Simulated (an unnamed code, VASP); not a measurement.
## Sb in two plane-wave programs

Aim: how closely do two programs agree when they are given the same cell, functional and k mesh? The cell is taken from a series of runs on this material, whose earlier steps may have relaxed, scaled, displaced or heated it; both programs get it as it stands.

Calculated with the unnamed code; plane waves, with VASP 6.6.1 beside it; PBE.

**1. Starting point**

The cell holds 2 atoms: 2 Sb. Its edges and angles: a = 4.123 Å, b = 4.216 Å, c = 27.080 Å, α = 90.0°, β = 90.0°, γ = 119.3°. Vacuum lies along c.

As a file:

```xyz
2
Lattice="4.1233 0.0000 0.0000 -2.0616 3.6780 0.0000 0.0000 0.0000 27.0800" Properties=species:S:1:pos:R:3
Sb    0.0000    2.4611   10.8056
Sb    2.0616    1.2169    9.1944
```

**2. VASP: zone-centre phonons, PBE, pair 1**

Second derivatives magnify differences that forces hide, and they need a tight electronic threshold.

Lines of VASP's logs that name or quote its potential files are left out.

File INCAR:

```
SYSTEM = Sb
PREC = Accurate
ENCUT = 500
EDIFF = 1E-08
NELM = 120
ISMEAR = 0
SIGMA = 0.01
LREAL = .FALSE.
ALGO = Normal
GGA = PE
NBANDS = 11
LORBIT = 11
LWAVE = .FALSE.
LCHARG = .FALSE.
ISIF = 2
LDIPOL = .TRUE.
IDIPOL = 3
DIPOL = 0.5 0.5 0.369
LVHAR = .TRUE.
IBRION = 8
LASPH = .TRUE.
GGA_COMPAT = .FALSE.
EFERMI = MIDGAP
NELMDL = -8
KPAR = 2
```

File POSCAR:

```
Sb
1.0
    4.1232575468      0.0000000000      0.0000000000
   -2.0616287734      3.6779711553      0.0000000000
    0.0000000000      0.0000000000     27.0800000000
Sb
2
Direct
    0.3345709952      0.6691419905      0.3990249428
    0.6654290048      0.3308580095      0.3395274944
```

File KPOINTS:

```
Automatic mesh
0
Gamma
9 9 1
0 0 0
```

The projector-augmented-wave data sets are Sb (PBE family, release 64).

Command:

```sh
> mpirun -np 2 vasp_std
```

Numbers of over 12 decimals in the logs are rounded to 6 here.

Log:

```text
[banner, memory and clock lines left out]
running    2 mpi-ranks, on    1 nodes
 distrk:  each k-point on    1 cores,    2 groups
 distr:  one band on    1 cores,    1 groups

 POSCAR found type information on POSCAR Sb
 POSCAR found :  1 types and       2 ions
 LDA part: xc-table for (Slater+PW92), standard interpolation
 POSCAR, INCAR and KPOINTS ok, starting setup
 FFT: planning ... GRIDC
 FFT: planning ... GRID_SOFT
 FFT: planning ... GRID
 WAVECAR not read
 entering main loop
       N       E                     dE             d eps       ncg     rms          rms(c)
DAV:   1     0.519555124712E+02    0.51956E+02   -0.23761E+03   550   0.524E+02
DAV:   2    -0.395770911245E+01   -0.55913E+02   -0.51134E+02   921   0.829E+01
DAV:   3    -0.806166925410E+01   -0.41040E+01   -0.40978E+01   795   0.309E+01
DAV:   4    -0.813034500510E+01   -0.68676E-01   -0.68665E-01   690   0.480E+00
DAV:   5    -0.813233374443E+01   -0.19887E-02   -0.19887E-02   771   0.921E-01
DAV:   6    -0.813236987680E+01   -0.36132E-04   -0.36132E-04   744   0.110E-01
DAV:   7    -0.813237158658E+01   -0.17098E-05   -0.17096E-05   775   0.195E-02
DAV:   8    -0.813237161414E+01   -0.27557E-07   -0.27528E-07   749   0.213E-03    0.286E+00
DAV:   9    -0.810752093122E+01    0.24851E-01   -0.12488E-02   616   0.593E-01    0.178E+00
DAV:  10    -0.809108616849E+01    0.16435E-01   -0.32275E-02   658   0.945E-01    0.101E-01
DAV:  11    -0.809106591804E+01    0.20250E-04   -0.19803E-03   694   0.234E-01    0.400E-02
DAV:  12    -0.809094045857E+01    0.12546E-03   -0.34126E-04   726   0.957E-02    0.218E-02
DAV:  13    -0.809093483162E+01    0.56270E-05   -0.37449E-05   665   0.318E-02    0.103E-02
DAV:  14    -0.809095034157E+01   -0.15510E-04   -0.31349E-05   633   0.209E-02    0.636E-03
[...]
DAV:  19    -0.809115277053E+01   -0.64683E-05   -0.34744E-07   752   0.142E-03    0.264E-04
DAV:  20    -0.809115919349E+01   -0.64230E-05   -0.17016E-07   664   0.103E-03    0.125E-04
DAV:  21    -0.809116135345E+01   -0.21600E-05   -0.62498E-08   604   0.582E-04    0.729E-05
DAV:  22    -0.809116206292E+01   -0.70947E-06   -0.96574E-09   723   0.236E-04    0.310E-05
DAV:  23    -0.809116229857E+01   -0.23565E-06   -0.28324E-09   635   0.136E-04    0.113E-05
DAV:  24    -0.809116236080E+01   -0.62235E-07    0.59490E-12   750   0.626E-05    0.525E-06
DAV:  25    -0.809116237706E+01   -0.16260E-07    0.74291E-10   542   0.257E-05    0.143E-06
DAV:  26    -0.809116238059E+01   -0.35211E-08    0.84103E-10   421   0.905E-06
   1 F= -.80911624E+01 E0= -.80911624E+01  d E =0.000000E+00
 Linear response reoptimize wavefunctions to high precision
DAV:   1    -0.809116238135E+01   -0.76278E-09    0.84913E-10   513   0.484E-06
DAV:   2    -0.809116238134E+01    0.90949E-11    0.85534E-10   440   0.121E-06
 Linear response DOF=           3
 Linear response progress:
  Degree of freedom:   1/  3
       N       E                     dE             d eps       ncg     rms          rms(c)
RMM:   1    -0.238326520137E-01   -0.23833E-01    0.22661E-02  1931   0.111E+00
RMM:   2    -0.232887824679E-01    0.54387E-03   -0.17315E-03  1454   0.240E-01    0.471E-02
RMM:   3    -0.232577235066E-01    0.31059E-04   -0.72614E-05  1426   0.538E-02    0.265E-02
RMM:   4    -0.232240454884E-01    0.33678E-04   -0.12532E-05  1555   0.229E-02    0.468E-03
RMM:   5    -0.232188964136E-01    0.51491E-05   -0.10635E-06  1596   0.690E-03    0.162E-03
RMM:   6    -0.232155676648E-01    0.33287E-05   -0.16803E-07  1610   0.216E-03    0.370E-04
RMM:   7    -0.232148310993E-01    0.73657E-06   -0.20149E-08  1688   0.678E-04    0.170E-04
RMM:   8    -0.232144101022E-01    0.42100E-06    0.40698E-10  1663   0.294E-04    0.245E-05
RMM:   9    -0.232144348555E-01   -0.24753E-07    0.72688E-09  1723   0.820E-05    0.123E-05
RMM:  10    -0.232144784290E-01   -0.43573E-07    0.37042E-09  1647   0.375E-05    0.377E-06
RMM:  11    -0.232144784363E-01   -0.73321E-11    0.20735E-09  1732   0.141E-05    0.118E-06
 first order change of Fermi-energy  -0.49114E-03
 force on displaced ion       1 direction 1 :  -5.688   0.001   0.001
 Linear response progress:
  Degree of freedom:   2/  3
       N       E                     dE             d eps       ncg     rms          rms(c)
RMM:   1    -0.242865259377E-01   -0.24287E-01    0.21799E-02  1151   0.111E+00
RMM:   2    -0.235585064843E-01    0.72802E-03   -0.17632E-03   908   0.246E-01    0.477E-02
RMM:   3    -0.235318291617E-01    0.26677E-04   -0.75016E-05   864   0.545E-02    0.268E-02
RMM:   4    -0.234999896812E-01    0.31839E-04   -0.13297E-05   932   0.230E-02    0.479E-03
RMM:   5    -0.234945721263E-01    0.54176E-05   -0.11610E-06   972   0.704E-03    0.166E-03
RMM:   6    -0.234911219890E-01    0.34501E-05   -0.18287E-07   990   0.211E-03    0.567E-04
RMM:   7    -0.234899715533E-01    0.11504E-05    0.75248E-11  1015   0.737E-04    0.242E-04
RMM:   8    -0.234894418012E-01    0.52975E-06   -0.45016E-09  1012   0.356E-04    0.471E-05
RMM:   9    -0.234893657407E-01    0.76061E-07   -0.19068E-09  1035   0.117E-04    0.146E-05
RMM:  10    -0.234894047412E-01   -0.39001E-07   -0.66528E-10  1015   0.527E-05    0.309E-06
RMM:  11    -0.234894104750E-01   -0.57338E-08   -0.25459E-10  1059   0.130E-05    0.173E-06
 first order change of Fermi-energy   0.84530E+00
 force on displaced ion       1 direction 2 :   0.000  -5.497  -0.186
 Linear response progress:
  Degree of freedom:   3/  3
       N       E                     dE             d eps       ncg     rms          rms(c)
RMM:   1    -0.395655511098E-01   -0.39566E-01    0.11449E-02  1132   0.103E+00
RMM:   2    -0.387757107988E-01    0.78984E-03   -0.15078E-03  1015   0.231E-01    0.123E-01
RMM:   3    -0.370407986985E-01    0.17349E-02   -0.29323E-03  1016   0.172E-01    0.714E-02
[... 12 lines left out ...]
RMM:  16    -0.368371835638E-01   -0.36898E-07   -0.10238E-08  1032   0.643E-05    0.205E-05
RMM:  17    -0.368372533877E-01   -0.69824E-07   -0.22354E-08  1057   0.730E-05    0.931E-06
RMM:  18    -0.368374927422E-01   -0.23935E-06   -0.17816E-08  1071   0.319E-05    0.362E-06
RMM:  19    -0.368376481113E-01   -0.15537E-06   -0.24819E-09  1073   0.179E-05    0.820E-06
RMM:  20    -0.368378629274E-01   -0.21482E-06   -0.44639E-10  1063   0.119E-05    0.153E-06
RMM:  21    -0.368379189903E-01   -0.56063E-07   -0.16621E-10   979   0.337E-06    0.159E-06
RMM:  22    -0.368379707862E-01   -0.51796E-07   -0.66700E-10   935   0.347E-06    0.430E-07
RMM:  23    -0.368379876764E-01   -0.16890E-07    0.19310E-10   796   0.158E-06    0.597E-07
RMM:  24    -0.368379873957E-01    0.28065E-09   -0.14054E-09   789   0.148E-06    0.169E-07
 first order change of Fermi-energy   0.22153E+01
 force on displaced ion       1 direction 3 :   0.000  -0.187  -8.754
 Linear response finished
```

Hardware: 2 MPI ranks of Intel Xeon Platinum 8488C (Sapphire Rapids), shared host.

OUTCAR, selected parts (step 2):

```text
ion  position               nearest neighbor table
   1  0.335  0.669  0.399-   2 2.90   2 2.90   2 2.92
   2  0.665  0.331  0.340-   1 2.90   1 2.90   1 2.92

  LATTYP: Found a base centered orthorhombic cell.
 ALAT       =     4.1232575468
 B/A-ratio  =     1.7840123318
 C/A-ratio  =     6.5676227334

 Subroutine GETGRP returns: Found  4 space group operations
 (whereof  2 operations were pure point group operations)

The static configuration has the point symmetry C_1h.
 The point group associated with its full space group is C_2h.

 Found     25 irreducible k-points:

   k-points           NKPTS =     25   k-points in BZ     NKDIM =     25   number of bands    NBANDS=     11

   dimension x,y,z NGX =    30 NGY =   32 NGZ =  200
   dimension x,y,z NGXF=    60 NGYF=   64 NGZF=  400

   ENCUT  =  500.0 eV  36.75 Ry    6.06 a.u.   7.52  7.69 49.37*2*pi/ulx,y,z

   NELECT =      10.0000    total number of electrons

 k-points in reciprocal lattice and weights: Automatic mesh
   0.00000000  0.00000000  0.00000000       0.012
   0.11111111  0.00000000  0.00000000       0.049
   0.22222222  0.00000000  0.00000000       0.049
   0.33333333  0.00000000  0.00000000       0.049
   0.44444444  0.00000000  0.00000000       0.049
   0.00000000  0.11111111  0.00000000       0.025
   0.11111111  0.11111111  0.00000000       0.049
   0.22222222  0.11111111  0.00000000       0.049
   0.33333333  0.11111111  0.00000000       0.049
[...]
0.00000000  0.44444444  0.00000000       0.025
   0.11111111  0.44444444  0.00000000       0.025

 dipolmoment           0.000000      0.000000      0.000000 electrons x Angstroem

 average (electrostatic) potential at core
       1 -95.4665       2 -95.4665

  Total       -0.1317500     -0.8110912      0.1280320      0.0000000      0.0018910      0.0000000
  in kB       -0.5140008     -3.1643376      0.4994956      0.0000000      0.0073775      0.0000000
  external PRESSURE =      -1.0596143 kB  Pullay stress =       0.0000000 kB

  energy-cutoff  :      500.00
  volume of cell :      410.67
      direct lattice vectors                 reciprocal lattice vectors
     4.123257547  0.000000000  0.000000000     0.242526689  0.135944514  0.000000000
    -2.061628773  3.677971155  0.000000000     0.000000000  0.271889027  0.000000000
     0.000000000  0.000000000 27.080000000     0.000000000  0.000000000  0.036927622

 POSITION                                       TOTAL-FORCE (eV/Angst)
 -----------------------------------------------------------------------------------
     -0.00000      2.46108     10.80560         0.000000      0.001088      0.080605
      2.06163      1.21689      9.19440         0.000000     -0.001088     -0.080605
 -----------------------------------------------------------------------------------
    total drift:                               -0.000000      0.000000      0.000003

 Eigenvectors and eigenvalues of the dynamical matrix
 ----------------------------------------------------

   1 f  =    5.932099 THz    37.272479 2PiTHz  197.873535 cm-1    24.533181 meV
             X         Y         Z           dx          dy          dz
     -0.000000  2.461085 10.805595     0.000000    0.040294    0.705958
      2.061629  1.216886  9.194405    -0.000000   -0.040294   -0.705958

   2 f  =    4.778672 THz    30.025283 2PiTHz  159.399349 cm-1    19.762992 meV
             X         Y         Z           dx          dy          dz
     -0.000000  2.461085 10.805595     0.707107    0.000000   -0.000000
      2.061629  1.216886  9.194405    -0.707107   -0.000000   -0.000000

   3 f  =    4.693128 THz    29.487793 2PiTHz  156.545899 cm-1    19.409209 meV
             X         Y         Z           dx          dy          dz
     -0.000000  2.461085 10.805595     0.000000    0.705958   -0.040294
      2.061629  1.216886  9.194405    -0.000000   -0.705958    0.040294

   4 f  =    0.000000 THz     0.000001 2PiTHz    0.000003 cm-1     0.000000 meV
             X         Y         Z           dx          dy          dz
     -0.000000  2.461085 10.805595     0.005624   -0.043189   -0.705764
      2.061629  1.216886  9.194405     0.005624   -0.043189   -0.705764

   5 f  =    0.000000 THz     0.000000 2PiTHz    0.000001 cm-1     0.000000 meV
             X         Y         Z           dx          dy          dz
     -0.000000  2.461085 10.805595     0.696100   -0.123585    0.013110
      2.061629  1.216886  9.194405     0.696100   -0.123585    0.013110

   6 f/i=    0.000000 THz     0.000000 2PiTHz    0.000002 cm-1     0.000000 meV
             X         Y         Z           dx          dy          dz
     -0.000000  2.461085 10.805595    -0.124151   -0.694882    0.041534
      2.061629  1.216886  9.194405    -0.124151   -0.694882    0.041534

 ELASTIC MODULI CONTR FROM IONIC RELAXATION (kBar)
 Direction    XX          YY          ZZ          XY          YZ          ZX
 --------------------------------------------------------------------------------
 XX         -25.4569    -11.6312    -38.9969      0.0000    -20.2587      0.0000
 YY         -11.6312    -24.7397    -40.3075     -0.0000     15.8855     -0.0000
 ZZ         -38.9969    -40.3075    -85.7763     -0.0000     -1.9260     -0.0000
 XY           0.0000     -0.0000     -0.0000     -9.1140      0.0000    -22.1665
 YZ         -20.2587     15.8855     -1.9260      0.0000    -48.6621      0.0000
 ZX           0.0000     -0.0000     -0.0000    -22.1665      0.0000    -53.9121
 --------------------------------------------------------------------------------

 vacuum level on the upper side and lower side of the slab         1.687         1.687
```

The gap is read on the k-mesh alone, so it is an upper bound where the band edges lie off the mesh. Energies printed during the response cycles are not total energies of the cell.

**3. The unnamed code: zone-centre phonons, PBE, pair 1**

The unnamed code runs on its PAW soft_1 files.

The same cell, functional and mesh now go to the unnamed code, which takes its cutoff from its data sets.

File input.yaml:

```yaml
crystal:
  lattice:
    - [4.1232575468, 0.0, 0.0]
    - [-2.0616287734, 3.6779711553, 0.0]
    - [0.0, 0.0, 27.08]
  atoms:
    - { symbol: Sb, position: [0.3345709952, 0.6691419905, 0.3990249428] }
    - { symbol: Sb, position: [0.6654290048, 0.3308580095, 0.3395274944] }
  periodic: [true, true, false]
kpoints:
  mp_grid: { grid: [9, 9, 1] }
hamiltonian:
  xc: pbe
  pseudopotentials: { kind: paw, paw: { folder: soft_1 } }
scf:
  occupations: { method: fixed }
output:
  eigenvalues: true
phonons:
  method: dfpt
```

Command:

```sh
> dft run input.yaml --threads 4 --pin off --max-ram 16384MiB --backend cpu --events-out ev --progress --plain --runs-dir out
```

Log:

```text
Warning: crystal.symmetry: narrowed to the stabiliser of the run's FFT grids — unitary ops 4 → 2. A phonons.method: dfpt run fills in the rows of the dynamical matrix that it does not solve by its symmetry operations, which is exact only for operations that map its FFT grids onto themselves: filled in by any other, the frequencies could depend on the order in which like atoms are typed, or, by more than the grids' own error, on where the crystal sits among the grids' points. Excluded: 2 operations. The run can therefore solve more perturbations, solve them on more k-points, or both, and cost more. [rest of the remark cut]
Engine: dft, aarch64-unknown-linux-gnu
Pseudopotentials: kind: paw
Pseudopotential: Sb, paw, valence charge 15, recommended cutoff 420 eV (normal), soft_1/Sb.paw
Functional definition: PBE
  parameter kappa = 0.804
  parameter beta = 0.066725
  exchange = pbe_x(kappa = kappa, mu = beta*pi^2/3)
  correlation = pbe_c(beta = beta)
Crystal: 2 atoms, lattice volume = 410.674 Å³
Basis set: ecut = 420 eV, 7941 PW (Γ), exchange–correlation on 60×60×384 points (8 copies of the dense FFT grid, shifted against one another)
Bands: 19, of which v1, the nominal top of the filled ones, is band 15 counted from 1 (14 counted from 0)
Symmetry: 4 space group operations
k-points: 25 of 81 (irreducible under 2 space group operations, time reversal used)
Non-local potential: Sb, projectors of the file, l = 0: 2, l = 1: 2, l = 2: 2, l = 3: 1
PAW form: soft (Blöchl's): semilocal exchange-correlation on the pseudo side does not see the compensation charge
PAW one-centre angular grid: Sb, 590 points (default); XC on 64 Gauss nodes
Initial density: superposition of atomic densities (neutral atoms: chi_scale 0, normalization atom)
Initial wavefunctions: pseudopotential atomic-orbital guess
Functional: x = pbe(κ = 0.804, μ = 0.219515), c = pbe(β = 0.066725)
iter 1 solved again at ethr=7.53e-4 eV; its pass at ethr=3.10e-3 eV (dr2=2.26e-1 eV) is discarded
SCF iter   1: F=—  HF=-12969.004930 eV  |F-HF|=—  |Δ(HF+E_count)|=         —  Δρ=7.49e-3  dr2=2.30e-1  ethr=7.53e-4  ⟨swp⟩=2.0  Hψ=3421  notcnv=0  defer=42
preconditioner: auto → Resta (q_TF=auto, 1.764 Å⁻¹)  ε∞=1.5  [insulator: Δε(μ)=1.361 eV  Ē_g=7.906 eV  n_scr=32 (ndim 8)  ℏωp=5.8 eV  f_vac=0.769  ε∞_Penn≈1.5  vacuum switching on, ρ_ref=4.5e-3 e/Å³]
SCF iter   2: F=—  HF=-12968.981758 eV  |F-HF|=—  |Δ(HF+E_count)|=   2.32e-2  Δρ=3.92e-3  dr2=5.76e-2  ethr=7.53e-4  ⟨swp⟩=2.0  Hψ=567  notcnv=0  defer=46
SCF iter   3: F=—  HF=-12968.979406 eV  |F-HF|=—  |Δ(HF+E_count)|=   2.35e-3  Δρ=4.26e-4  dr2=3.38e-4  ethr=1.92e-4  ⟨swp⟩=4.0  Hψ=949  notcnv=0  defer=50
SCF iter   4: F=—  HF=-12968.979514 eV  |F-HF|=—  |Δ(HF+E_count)|=   1.08e-4  Δρ=1.07e-4  dr2=4.59e-5  ethr=1.13e-6  ⟨swp⟩=3.0  Hψ=1014  notcnv=0  defer=50
SCF iter   5: F=—  HF=-12968.979499 eV  |F-HF|=—  |Δ(HF+E_count)|=   1.48e-5  Δρ=1.86e-5  dr2=3.24e-6  ethr=1.53e-7  ⟨swp⟩=2.4  Hψ=893  notcnv=0  defer=50
SCF iter   6: F=—  HF=-12968.979452 eV  |F-HF|=—  |Δ(HF+E_count)|=   4.75e-5  Δρ=6.90e-6  dr2=2.88e-7  ethr=1.08e-8  ⟨swp⟩=3.1  Hψ=990  notcnv=0  defer=49
SCF iter   7: F=—  HF=-12968.979452 eV  |F-HF|=—  |Δ(HF+E_count)|=   6.65e-8  Δρ=2.00e-6  dr2=1.70e-8  ethr=9.60e-10  ⟨swp⟩=3.5  Hψ=1003  notcnv=0  defer=49
SCF iter   8: F=—  HF=-12968.979452 eV  |F-HF|=—  |Δ(HF+E_count)|=  8.15e-10  Δρ=3.41e-7  dr2=3.66e-10  ethr=5.68e-11  ⟨swp⟩=3.0  Hψ=915  notcnv=0  defer=49
SCF iter   9: F=-12968.979452 eV  HF=-12968.979452 eV  |F-HF|=1.09e-11  |Δ(HF+E_count)|=  6.11e-10  Δρ=9.53e-8  dr2=5.67e-11  ethr=1.00e-12  ⟨swp⟩=21.6  Hψ=4999  notcnv=0
SCF 1 converged in 9 iterations: F = -12968.979452 eV  dr2 = 5.67e-11
  greatest PAW one-centre occupation: 0.996 electrons in one spin orbital (limit 2), on the Sb atom at site 1 (counted from 0), in its partial waves of l = 2
DFPT response loops at Γ: preconditioner auto → none (the input reference at scf.mixing.eps_inf says where Resta's filter doesn't serve); β = 0.50; Broyden in place of MSR1
SCF converged after 9 iterations
Free energy (F): -12968.979452 eV
Harris-Foulkes:  -12968.979452 eV  (|F-HF|=1.09e-11)
Internal energy: -12968.979452 eV  (E = F + TS)
E sigma→0 (E₀):  -12968.979452 eV
Fermi energy:    -4.898171 eV
--- Per-component energies (eV) ---
  E_band       = -758.389970
  E_kinetic    = 323.293102
  E_local      = -33857.592123  (includes V_loc(G=0)·N_el)
  E_nonlocal   = 779.180849
  E_hartree    = 16444.893553
  E_xc         = -196.168726
  E_vxc        = -179.303151  (∫ρ·V_xc dr)
  E_paw        = -9087.008706  (= ΣΔE_a)
  E_vpaw       = -713.755558  (= ΣTr[D̂ρ^β])
  E_aug_tail   = 0.000276  (compensation charges beyond the density's cutoff)
  E_ewald      = 12624.422323
  E_smearing   = -0.000000  (= −TS)
  E_closure    = -0.000000  (closes the sum)
  Σ components = -12968.979452   (vs F -12968.979452, Δ=0.00e0)
--- Band table (eV; the first three rows and the last of 25) ---
  k-point 0: bands = [... 11 lower, -11.0923, -5.3254, -5.1093, -4.8982, -3.5308, -2.2404, -2.1284, -0.5184]
  k-point 1: bands = [... 11 lower, -11.1164, -6.1152, -5.2865, -5.1454, -2.8229, -2.3285, -1.8750, -0.3691]
  k-point 2: bands = [... 11 lower, -11.2916, -7.2606, -5.6223, -5.3128, -3.3053, -1.5572, -1.4667, -0.0556]
  k-point 24: bands = [... 11 lower, -12.0533, -7.5278, -7.4189, -5.6353, -2.5118, -2.3813, -1.3258, 0.7241]
--- Phonons (Γ-DFPT): 6 representative perturbations + reference, on 25 of 81 k-points (Σ response iterations 20) ---
  ASR residual: 1.286e-4 → 0.000e0 eV/Å²; symmetrization residual: 1.959e-5 eV/Å²
  The last average, over the group as it would stand without the narrowing to the FFT grids, took up to 0.000e0 eV/Å² of the zone centre's force constants
  ASR residual per site (eV/Å²): 1.29e-4 1.19e-4
  Γ frequencies (cm⁻¹): 0.00 0.00 0.00 154.71 157.54 194.50
  non-analytic LO–TO correction: not included (Born effective charges unavailable; polar crystals: no LO–TO splitting at Γ)
```

Elapsed: 36 s, on 4 threads of Arm Neoverse V1, shared host; peak memory 1.2 GiB.

**A check: the dipole correction in a response run**

The input of VASP's phonon run in step 2 combines linear response (IBRION = 8) with the dipole correction (LDIPOL). VASP doesn't warn of that, but in this version the combination can spoil the modes that move atoms along the normal.

The rerun leaves the dipole correction out. Changes to INCAR:

```diff
-LDIPOL = .TRUE.
-IDIPOL = 3
-DIPOL = 0.5 0.5 0.369
-LVHAR = .TRUE.
-KPAR = 2
+KPAR = 4
```

KPAR shares the k points among the ranks. The runs side by side:

| run | LDIPOL |
| --- | --- |
| first run | on |
| rerun | off |
| finite displacements | on |

The modes in cm⁻¹, with imaginary ones negative and each column sorted, so that a row need not be the same vibration throughout:

| no. | first run | rerun | finite displacements | unnamed code, unchanged |
| --- | --- | --- | --- | --- |
| 1 | 0.0 | 0.0 | 0.0 | 0.0 |
| 2 | 0.0 | 0.0 | 0.0 | 0.0 |
| 3 | 0.0 | 0.0 | 0.0 | 0.0 |
| 4 | 156.5 | 156.5 | 156.5 | 154.7 |
| 5 | 159.4 | 159.4 | 159.4 | 157.5 |
| 6 | 197.9 | 197.8 | 197.7 | 194.5 |

Finite displacements (IBRION = 6) are an independent check, and do work with the dipole correction. Row by row, the rerun and that check differ by at most 0.1 cm⁻¹. The first run was on 2 MPI ranks of Intel Xeon Platinum 8488C (Sapphire Rapids), shared host. The new runs used another build of VASP 6.6.1, on 4 MPI ranks of AMD EPYC (Zen 3) in a virtual machine, shared host.

Row by row, the first run and the rerun differ by at most 0.2 cm⁻¹. Row by row, the rerun and the unnamed code differ by at most 3.3 cm⁻¹. The other numbers above are still those of the first settings.

(Part 1 of 2 ends here.)

[Lines on the potential files, build, host, timing and source positions are cut from VASP's logs without a mark.]

[Logs are printed without paths, hosts, clocks, repeated set-up lines and the standing remarks that a program may print on its own settings, such as how far it seeks lower states.]

[Hosts, paths, dates, database ids (printed as entryN), source tags and the programs' standing remarks are cut or masked in the printed files.]

[VASP runs that did not converge can be left out without a line of their own.]
